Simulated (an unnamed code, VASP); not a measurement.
# MgO in VASP and in the unnamed code

INCAR

```
  ALGO = Normal
  EDIFF = 1E-7
  EDIFFG = -0.005
  ENCUT = 600
  GGA_COMPAT = False
  IBRION = 2
  ISIF = 3
  ISMEAR = 0
  LASPH = True
  LCHARG = False
  LREAL = False
  LWAVE = False
  NELM = 120
  NELMIN = 4
  NSW = 100
  PREC = Accurate
  SIGMA = 0.02
```

Contents of KPOINTS:

```
k-points
0
Gamma
  10 10 10
```

POSCAR

```
MgO
1.0
    0.0000000000      2.0970013900      2.0970013900
    2.0970013900      0.0000000000      2.0970013900
    2.0970013900      2.0970013900      0.0000000000
Mg O
1 1
Direct
    0.0000000000      0.0000000000      0.0000000000
    0.5000000000      0.5000000000      0.5000000000
```

Input for the unnamed code:

```yaml
crystal:
  lattice:
    - [0.0, 2.09700139, 2.09700139]
    - [2.09700139, 0.0, 2.09700139]
    - [2.09700139, 2.09700139, 0.0]
  atoms:
    - { symbol: Mg, position: [0.0, 0.0, 0.0] }
    - { symbol: O, position: [0.5, 0.5, 0.5] }
basis:
  ecutwfc: 420
kpoints:
  mp_grid: { grid: [10, 10, 10] }
hamiltonian:
  xc: lda
scf:
  occupations: { method: gaussian, width: 0.02 }
output:
  forces: true
  stress: true
  eigenvalues: true
relax:
  adjacent_minimum: "off"
  f_tol: 0.005
  max_steps: 80
  cell: { stress_tol: 0.05 }
```

Alike in both runs: task relaxation of cell and atoms; functional LDA; k mesh 10 × 10 × 10; occupations gaussian, width 0.02 eV; no spin polarisation.

|  | VASP | unnamed code |
| --- | --- | --- |
| version | VASP 6.6.1 | unnamed code |
| potentials or method | VASP PAW LDA potentials, release 64 (Mg_sv, O), cutoff 600 eV | scalar-relativistic, plane waves, PAW |
| valence electrons in the cell | 16 | 16 |

The unnamed code gave:

```
gap on the k mesh at the Fermi level, each at its own relaxed structure (eV) : 5.03
relaxed volume (Å³/atom)                                                     : 8.99
relaxed cell length with the largest relative difference (Å)                 : 2.941
```

Q: Which values does VASP return?

A: gap on the k mesh at the Fermi level, each at its own relaxed structure (eV): 5.03; relaxed volume (Å³/atom): 9.01; relaxed cell length with the largest relative difference (Å): 2.943.

LDA's correlation is that of Perdew and Zunger in VASP and of Perdew and Wang (1992) in the unnamed code.

Noted on VASP's run: the cutoff is short for stress, so the pressure is rough.

Checking the settings:

A setting needs another look in the VASP run above. ENCUT = 600 eV leaves little margin over the default cutoff (ENMAX) of the Mg_sv potential. An incomplete basis shows most in the stress, where it acts as a false pressure (Pulay stress), and so also in a relaxed cell. The usual choice for stresses is about 1.3 times the largest ENMAX.

The run was repeated with this line in the INCAR, and nothing else changed:

```
ENCUT = 650
```

|  | first run | second run |
| --- | --- | --- |
| relaxed volume per atom (Å³) | 9.01 | 8.99 |
| relaxed length of the first cell vector (Å) | 2.943 | 2.941 |
| gap on the k mesh (eV) | 5.03 | 5.05 |

Here the values hardly move, which could only be known by checking.

Both runs used VASP 6.6.1, the later one in a build with local bug fixes that don't change this comparison.

Command lines:

- VASP: `mpirun -np 1 vasp_std > vasp.out`
- unnamed code: `dft run input.yaml --threads 4 --pin off --max-ram 8192MiB --backend cpu --events-out ev --progress --plain --runs-dir out`
